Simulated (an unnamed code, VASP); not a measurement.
## One calculation of C2N, two programs

```
C N
1.0
     6.12274    0.00000    0.00000
    -3.06137    5.30244    0.00000
     0.00000    0.00000    2.49531
C N
4 2
Direct
  0.66667 0.33333 0.25000
  0.33333 0.66667 0.75000
  0.00000 0.00000 0.00000
  0.00000 0.00000 0.50000
  0.66667 0.33333 0.75000
  0.33333 0.66667 0.25000
```

Change from the starting cell: species swapped into the Pr2Tl type (P6_3/mmc, No. 194).

Alike in both runs: task relaxation of cell and atoms; functional PBE; k mesh 3 × 3 × 6; occupations gaussian, width 0.1 eV; no spin polarisation.

|  | VASP | unnamed code |
| --- | --- | --- |
| version | VASP 6.6.1 | unnamed code |
| potentials or method | VASP PAW PBE potentials, release 64 (C, N), cutoff 600 eV | scalar-relativistic, plane waves, PAW |
| valence electrons in the cell | 26 | 26 |

```csv
,VASP,unnamed code,unnamed code less VASP
"gap on the k mesh at the Fermi level, each at its own relaxed structure (eV)",none,none,-
relaxed volume (Å³/atom),13.51,13.80,+0.288
relaxed length of the cell vector where the two differ most in proportion (Å),6.123,6.188,+0.0642
```

A gap of «none» marks a metal or a gap that the smearing closes.

The k mesh is coarse, so the values compare programs but aren't converged. Noted on VASP's run: the standard files for N, O and F lose accuracy on very short bonds; too few bands were computed for a metal, which may touch its energy and stress.

Time and hardware:

- unnamed code: 14 s of wall time on 1 thread of an Intel Xeon at 2.5 GHz (Skylake/Cascade Lake), started by `dft run input.yaml --threads 1 --pin off --max-ram 2560MiB --backend cpu --events-out ev --progress --plain --runs-dir out`.

Each run was timed once on a shared host, so it is rough. The unnamed code's time covers its whole relaxation, of 3 steps. The unnamed code was a development build. These times show the scale of the cost.

A closer look at the VASP input:

There is a warning in the output of the VASP run above:

```
Your highest band is occupied at some k-points! Unless you are
performing a calculation for an insulator or semiconductor, without
unoccupied bands, you have included TOO FEW BANDS!! Please increase
the parameter NBANDS in file INCAR to ensure that the highest band
is unoccupied at all k-points. It is always recommended to include
a few unoccupied bands to accelerate the convergence of
molecular-dynamics runs (even for insulators or semiconductors),
since the presence of unoccupied bands improves wavefunction
prediction and helps to suppress 'band-crossings'.
```

With 17 bands the highest one wasn't always empty. A run without an empty band can't tell whether further states should be occupied, and if they should, its results are off.

So the calculation was run again with this line in the INCAR, all else as before:

```
NBANDS = 24
```

The warning no longer appears.

|  | first run | second run |
| --- | --- | --- |
| relaxed volume per atom (Å³) | 13.51 | 13.51 |
| relaxed length of the first cell vector (Å) | 6.123 | 6.124 |

Here the values hardly move, which could only be known by checking. The table's cell vectors are those of the input file, which needn't be the axes named or drawn above.

Both runs used VASP 6.6.1, the later one in a build with local bug fixes.
